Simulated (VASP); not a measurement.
# NaTlS2 (P-4m2) in VASP: G0W0 quasiparticle levels with LDA

Aim: the G0W0 quasiparticle levels of NaTlS2 with LDA.

Program: VASP 6.6.1. These are calculated values, not measurements. Logs are shortened: lines on timing, memory, paths and dates and some standing lists are left out, and cuts for length are marked.

### Step 1. The cell of the first run

It takes space group P-4m2 (No. 115, tetragonal). The conventional cell has a = 4.104 Å, b = 4.104 Å, c = 6.639 Å, α = 90.00°, β = 90.00°, γ = 90.00°. Na (site symmetry -4m2) has 4 S at 2.73 Å within 3.6 Å. S (site symmetry 2mm) has 2 Tl at 2.55 Å and 2 Na at 2.73 Å within 3.4 Å. Within 3.4 Å of Tl (site symmetry -4m2) lie 4 S at 2.55 Å.

### Step 2. G0W0 quasiparticle levels, LDA

Input file POSCAR:

```
NaTlS2
1.0
    4.1044901836      0.0000000000      0.0000000000
    0.0000000000      4.1044901836      0.0000000000
    0.0000000000      0.0000000000      6.6389352453
Na S Tl
1 2 1
Direct
    0.0000000000      0.0000000000      0.0000000000
    0.0000000000      0.5000000000      0.2708669239
    0.5000000000      0.0000000000      0.7291330761
    0.5000000000      0.5000000000      0.5000000000
```

Input file INCAR.step1:

```
PREC     = Accurate       # precision mode
ENCUT    = 500            # plane-wave cutoff, eV
EDIFF    = 1E-8           # SCF threshold, eV
ISMEAR   = 0              # smearing method
SIGMA    = 0.01           # smearing width, eV
LREAL    = F              # projectors in reciprocal space
LASPH    = T              # aspherical terms in the spheres
NELM     = 100            # most SCF steps
ALGO     = Normal         # electronic algorithm
LWAVE    = T              # write WAVECAR
LCHARG   = F              # write CHGCAR
```

Input file INCAR.step2:

```
PREC     = Accurate       # precision mode
ENCUT    = 500            # plane-wave cutoff, eV
EDIFF    = 1E-8           # SCF threshold, eV
ISMEAR   = 0              # smearing method
SIGMA    = 0.01           # smearing width, eV
LREAL    = F              # projectors in reciprocal space
LASPH    = T              # aspherical terms in the spheres
NELM     = 1              # most SCF steps
ALGO     = Exact          # electronic algorithm
LWAVE    = T              # write WAVECAR
LCHARG   = F              # write CHGCAR
NBANDS   = 438            # bands
LOPTICS  = T              # frequency-dependent dielectric function
ISTART   = 1
```

Input file INCAR.step3:

```
PREC     = Accurate       # precision mode
ENCUT    = 500            # plane-wave cutoff, eV
EDIFF    = 1E-8           # SCF threshold, eV
ISMEAR   = 0              # smearing method
SIGMA    = 0.01           # smearing width, eV
LREAL    = F              # projectors in reciprocal space
LASPH    = T              # aspherical terms in the spheres
ALGO     = EVGW0          # electronic algorithm
LWAVE    = F              # write WAVECAR
LCHARG   = F              # write CHGCAR
NELMGW   = 1            
NBANDS   = 438            # bands
ENCUTGW  = 140.0          # cutoff of the response function
NOMEGA   = 48             # frequency points
PRECFOCK = Fast         
ISTART   = 1            
NBANDSGW = 26
```

Input file KPOINTS:

```
regular mesh
0
Gamma
  4 4 2
```

Potentials or basis: VASP PAW LDA potentials, release 64 (Na_sv_GW, S_GW, Tl_d_GW).

On the command line:

```
> cat potpaw_LDA.64/Na_sv_GW/POTCAR potpaw_LDA.64/S_GW/POTCAR potpaw_LDA.64/Tl_d_GW/POTCAR > POTCAR
> cp INCAR.step1 INCAR
> mpirun -np 1 vasp_std > vasp.out
> cp INCAR.step2 INCAR
> mpirun -np 1 vasp_std > vasp.out
> cp INCAR.step3 INCAR
> mpirun -np 1 vasp_std > vasp.out
```

OUTCAR:

```text
PREC = Accurate
   ENCUT = 500
   EDIFF = 1E-8
   ISMEAR = 0
   LREAL = F
   LASPH = T
   NELMGW = 1
   ENCUTGW = 140.0
   PRECFOCK = Fast
   ISTART = 1

 ion  position               nearest neighbor table
   1  0.000  0.000  0.000-
   2  0.000  0.500  0.271-   4 2.55   4 2.55
   3  0.500  0.000  0.729-   4 2.55   4 2.55
   4  0.500  0.500  0.500-   2 2.55   3 2.55   3 2.55   2 2.55

  LATTYP: Found a simple tetragonal cell.
 ALAT       =     4.1044901836
 C/A-ratio  =     1.6174810874

  Lattice vectors:

 A1 = (   4.1044901836,   0.0000000000,   0.0000000000)
 A2 = (   0.0000000000,   4.1044901836,   0.0000000000)
 A3 = (   0.0000000000,   0.0000000000,   6.6389352453)

Analysis of symmetry for initial positions (statically):
=====================================================================
 Subroutine PRICEL returns:
 Original cell was already a primitive cell.

 Routine SETGRP: Setting up the symmetry group for a
 simple tetragonal supercell.

 Subroutine GETGRP returns: Found  8 space group operations
 (whereof  8 operations were pure point group operations)
 out of a pool of 16 trial point group operations.

The static configuration has the point symmetry D_2d.

Analysis of symmetry for dynamics (positions and initial velocities):
=====================================================================
 Subroutine PRICEL returns:
 Original cell was already a primitive cell.

 Routine SETGRP: Setting up the symmetry group for a
 simple tetragonal supercell.

 Subroutine GETGRP returns: Found  8 space group operations
 (whereof  8 operations were pure point group operations)
 out of a pool of 16 trial point group operations.

The dynamic configuration has the point symmetry D_2d.

 Subroutine INISYM returns: Found  8 space group operations
 (whereof  8 operations are pure point group operations),
 and found     1 'primitive' translations

----------------------------------------------------------------------------------------

                                     Primitive cell

  volume of cell :     111.8451

  direct lattice vectors                    reciprocal lattice vectors
     4.104490184  0.000000000  0.000000000     0.243635617  0.000000000  0.000000000
     0.000000000  4.104490184  0.000000000     0.000000000  0.243635617  0.000000000
     0.000000000  0.000000000  6.638935245     0.000000000  0.000000000  0.150626563

  length of vectors
     4.104490184  4.104490184  6.638935245     0.243635617  0.243635617  0.150626563

  position of ions in fractional coordinates (direct lattice)
     0.000000000  0.000000000  0.000000000
     0.000000000  0.500000000  0.270866924
     0.500000000  0.000000000  0.729133076
     0.500000000  0.500000000  0.500000000

  ion indices of the primitive-cell ions
   primitive index   ion index
                 1           1
                 2           2
                 3           3
                 4           4

----------------------------------------------------------------------------------------

 KPOINTS: regular mesh

Automatic generation of k-mesh.
 Grid dimensions read from file:
 generate k-points for:    4    4    2

 Generating k-lattice:

  Cartesian coordinates                     Fractional coordinates (reciprocal lattice)
     0.060908904  0.000000000  0.000000000     0.250000000  0.000000000  0.000000000
     0.000000000  0.060908904  0.000000000     0.000000000  0.250000000  0.000000000
     0.000000000  0.000000000  0.075313282     0.000000000  0.000000000  0.500000000

  Length of vectors
     0.060908904  0.060908904  0.075313282

  Shift w.r.t. Gamma in fractional coordinates (k-lattice)
     0.000000000  0.000000000  0.000000000

 Subroutine IBZKPT returns following result:
 ===========================================

 Found     12 irreducible k-points:

 Following reciprocal coordinates:
            Coordinates               Weight
  0.000000  0.000000  0.000000      1.000000
  0.250000  0.000000  0.000000      4.000000
  0.500000  0.000000  0.000000      2.000000
  0.250000  0.250000  0.000000      4.000000
  0.500000  0.250000  0.000000      4.000000
  0.500000  0.500000  0.000000      1.000000
  0.000000  0.000000  0.500000      1.000000
  0.250000  0.000000  0.500000      4.000000
  0.500000  0.000000  0.500000      2.000000
  0.250000  0.250000  0.500000      4.000000
  0.500000  0.250000  0.500000      4.000000
  0.500000  0.500000  0.500000      1.000000
   k-points           NKPTS =     12   k-points in BZ     NKDIM =     32   number of bands    NBANDS=    438
   number of dos      NEDOS =    301   number of ions     NIONS =      4
   total plane-waves  NPLWV =  43200
   dimension x,y,z NGX =    30 NGY =   30 NGZ =   48
   dimension x,y,z NGXF=    60 NGYF=   60 NGZF=   96
   ions per type =               1   2   1
   NGX,Y,Z   is equivalent  to a cutoff of  12.15, 12.15, 12.02 a.u.
   NGXF,Y,Z  is equivalent  to a cutoff of  24.30, 24.30, 24.04 a.u.
 SYSTEM =  unknown system
   PREC   = accura    normal or accurate (medium, high low for compatibility)
   ISTART =      1    job   : 0-new  1-cont  2-samecut
   ICHARG =      0    charge: 1-file 2-atom 10-const
   ISPIN  =      1    spin polarized calculation?
   LNONCOLLINEAR =      F non collinear calculations
   LSORBIT =      F    spin-orbit coupling
   LASPH  =      T    aspherical Exc in radial PAW
   ENCUT  =  500.0 eV  36.75 Ry    6.06 a.u.   7.48  7.48 12.10*2*pi/ulx,y,z
   NELM   =     60;   NELMIN=  2; NELMDL=  0     # of ELM steps
   EDIFF  = 0.1E-07   stopping-criterion for ELM
   LREAL  =      F    real-space projection
   EDIFFG = 0.1E-06   stopping-criterion for IOM
   NSW    =      0    number of steps for IOM
   IBRION =     -1    ionic relax: 0-MD 1-quasi-New 2-CG
   NFREE  =      0    steps in history (QN), initial steepest desc. (CG)
   ISIF   =      0    stress and relaxation
   ISYM   =      3    0-nonsym 1-usesym 2-fastsym
   POTIM  = 0.5000    time-step for ionic-motion
   TEBEG  =    0.0;   TEEND  =   0.0 temperature during run
   PSTRESS=    0.0 pullay stress
   NELECT =      36.0000    total number of electrons
   NUPDOWN=      -1.0000    fix difference up-down
   EMIN   =  10.00;   EMAX   =-10.00  energy-range for DOS
   EFERMI =   0.00;   METHOD = LEGACY
   ISMEAR =     0;   SIGMA  =   0.01  broadening in eV -4-tet -1-fermi 0-gaus
   EFERMI_NEDOS =   21; number of points for ismear=-14 and -15
   IALGO  =     38    algorithm
   IMIX   =      4    mixing-type and parameters
     AMIX     =   0.40;   BMIX     =  1.00
     AMIX_MAG =   1.60;   BMIX_MAG =  1.00
  volume/ion in A,a.u.               =      27.96       188.69
  Fermi-wavevector in a.u.,A,eV,Ry     =   1.121941  2.120161 17.126357  1.258752
  Thomas-Fermi vector in A             =   2.258598
   LORBIT       =      0    0 simple, 1 ext, 2 COOP (PROOUT), +10 PAW based schemes
   GGA     = CA    functional components
   LHFCALC =     T    Hartree Fock is set to
   PRECFOCK=fast      Normal, Fast or Accurate (Low or Medium for compatibility)
   ENCUT4O =  -1.0   cutoff for four orbital integrals eV
   NKREDX  =     1    reduce k-point grid by
   NKREDY  =     1    reduce k-point grid by
   NKREDZ  =     1    reduce k-point grid by
   AEXX    =    1.0000 exact exchange contribution
   HFSCREEN=    0.0000 screening length (either q_TF or 0.3 A-1)
   HFSCREENC=   0.0000 screening length for correlation (either q_TF or 0.3 A-1)
   ENCUTFOCK=  -1.0 apply spherical cutoff to Coloumb kernel
   IVDW    =     0    specifies the selected vdW correction
   LEPSILON=     F    determine dielectric tensor
   LRPA    =     F    only Hartree local field effects (RPA)
   LRPAFORCE           =     F    calculate RPA forces
   ENCUTGW             = 140.0    cutoff for response function in eV
   ENCUTGWSOFT         = 112.0    soft cutoff for Coulomb kernel in GW response function in eV
   ENCUTLF             =  -1.0    cutoff for local field effects
   NELMGW              =     1    number of iterations in solving QP/BSE equation
   NELMHF              =     1    number of iterations in the inner HF iteration
   NKREDLFX            =     1    NKREDLFY  =   1   NKREDLFZ  =   1
 non-spin polarized calculation
 Gauss-broadening in eV      SIGMA  =   0.01
  energy-cutoff  :      500.00
  volume of cell :      111.85
 maximum number of plane-waves:      2857
 NGX is ok and might be reduce to    30
  NGX = 16; NGY = 16; NGZ = 28
   NGX = 15   NGY = 15   NGZ = 25
 maximum number of plane-waves:       434

 QP shifts <psi_nk| G(iteration)W_0 |psi_nk>: iteration 1
 for sc-GW calculations column KS-energies equals QP-energies in previous step
 and V_xc(KS)=  KS-energies - (<T + V_ion + V_H > + <T+V_H+V_ion>^1  + <V_x>^1)

 k-point   1 :       0.0000    0.0000    0.0000
  band No.  KS-energies  QP-energies   sigma(KS)   V_xc(KS)     V^pw_x(r,r')   Z            occupation Imag(sigma)

      1    -124.7958    -137.3122     -27.2862     -11.1194     -34.6331       0.7742       2.0000       1.5508
      2     -49.1529     -58.8311     -40.7580     -28.4414     -48.8613       0.7858       2.0000       1.2759
      3     -21.7512     -27.2931     -35.0638     -28.1785     -41.2096       0.8049       2.0000       0.9013
      4     -21.7512     -27.2931     -35.0638     -28.1785     -41.2096       0.8049       2.0000       0.9013
      5     -21.7110     -27.2138     -35.0211     -28.1645     -41.2031       0.8025       2.0000       0.9155
      6     -11.5405     -13.1570     -15.1529     -13.0692     -20.7026       0.7758       2.0000       2.3711
[... 18 lines left out ...]
     25       8.0055       9.1091      -7.4714      -8.7795      -3.7424       0.8437       0.0000      -0.7928
     26      10.2169      11.4819      -7.9251      -9.4193      -3.9892       0.8466       0.0000      -0.8224

 k-point   2 :       0.2500    0.0000    0.0000
  band No.  KS-energies  QP-energies   sigma(KS)   V_xc(KS)     V^pw_x(r,r')   Z            occupation Imag(sigma)

      1    -124.7958    -137.3810     -27.2862     -11.1190     -34.6331       0.7784       2.0000       1.5508
      2     -49.1528     -58.8416     -40.7580     -28.4417     -48.8614       0.7867       2.0000       1.2759
      3     -21.7564     -27.2912     -35.0432     -28.1586     -41.1879       0.8039       2.0000       0.9045
      4     -21.7508     -27.2966     -35.0653     -28.1797     -41.2112       0.8054       2.0000       0.9012
      5     -21.7099     -27.2172     -35.0267     -28.1694     -41.2086       0.8031       2.0000       0.9136
      6     -11.4818     -13.2616     -16.0541     -13.7539     -21.4486       0.7737       2.0000       2.1616
[... 288 lines left out ...]
     25       8.9450      10.0572      -7.4273      -8.7444      -3.7485       0.8444       0.0000      -0.7114
     26       9.1573      10.5244      -8.0756      -9.6971      -4.3097       0.8431       0.0000      -0.7541

 k-point  12 :       0.5000    0.5000    0.5000
  band No.  KS-energies  QP-energies   sigma(KS)   V_xc(KS)     V^pw_x(r,r')   Z            occupation Imag(sigma)

      1    -124.7958    -137.3860     -27.2856     -11.1189     -34.6325       0.7788       2.0000       1.5510
      2     -49.1524     -58.8596     -40.7563     -28.4424     -48.8597       0.7883       2.0000       1.2759
      3     -21.7608     -27.2878     -35.0236     -28.1430     -41.1674       0.8033       2.0000       0.9072
      4     -21.7608     -27.2878     -35.0236     -28.1430     -41.1674       0.8033       2.0000       0.9072
      5     -21.7068     -27.2243     -35.0393     -28.1828     -41.2209       0.8047       2.0000       0.9086
      6     -11.4010     -13.4139     -17.2828     -14.6747     -22.4346       0.7718       2.0000       1.8599
[... 18 lines left out ...]
     25       8.3297       9.4014      -7.6534      -8.9248      -4.0849       0.8429       0.0000      -0.6516
     26       8.5497       9.9922      -8.1624      -9.8739      -4.4429       0.8428       0.0000      -0.7172
```

Wall time 43 min (1 thread of Intel Xeon Platinum 8488C (Sapphire Rapids), shared host); peak memory 2.4 GiB.

What came out:

| Item | Value |
| --- | --- |
| Quasiparticle gap | 2.43 eV |
| Least direct quasiparticle gap | 2.43 eV |
| Band gap of the starting levels on the mesh | 0.61 eV |
| Least direct gap of the starting levels on the mesh | 0.61 eV |

Caveat: the k points lie up to 0.47 Å⁻¹ apart; screening cutoff and mesh are small and nothing is extrapolated, so the quasiparticle values aren't converged; spin-orbit coupling is left out, which moves the levels of the heavy elements.

Follow-up:

There is a warning in the output of the VASP run above:

```
Automatic setting of frequency mesh for GW failed. Frequency mesh
properly not suitable for determining QP energies. Consider
increasing number of kpoints.
```

The frequency grid, with NOMEGA = 48 and OMEGAMAX left to VASP, is too coarse for a Kohn–Sham gap of 0.61 eV. The warning speaks of k-points, but it appears when OMEGAMAX/NOMEGA is more than about half the Kohn–Sham gap, and a denser frequency grid ends it on the same k mesh.

The run was repeated with these lines in the INCAR, all else as before:

```
NOMEGA = 112
OMEGAMAX = 30
```

The warning no longer appears. A third run, with NOMEGA = 208, tests whether that is enough.

|  | first run | second run | third run |
| --- | --- | --- | --- |
| quasiparticle gap (eV) | 2.43 | 1.57 | 1.50 |

The coarse grid made the gap 0.86 eV wider than the second run's. Refining further moves it by only 0.07 eV, so about 1.50 eV is the value to keep from these settings. The k mesh, the bands and the response cutoff are unchanged, so this says nothing about their convergence.

All runs used VASP 6.6.1, the later ones in a build with local bug fixes that don't change this comparison. The second took 31 min on one core of an Intel Xeon 6975P-C, on a shared host.
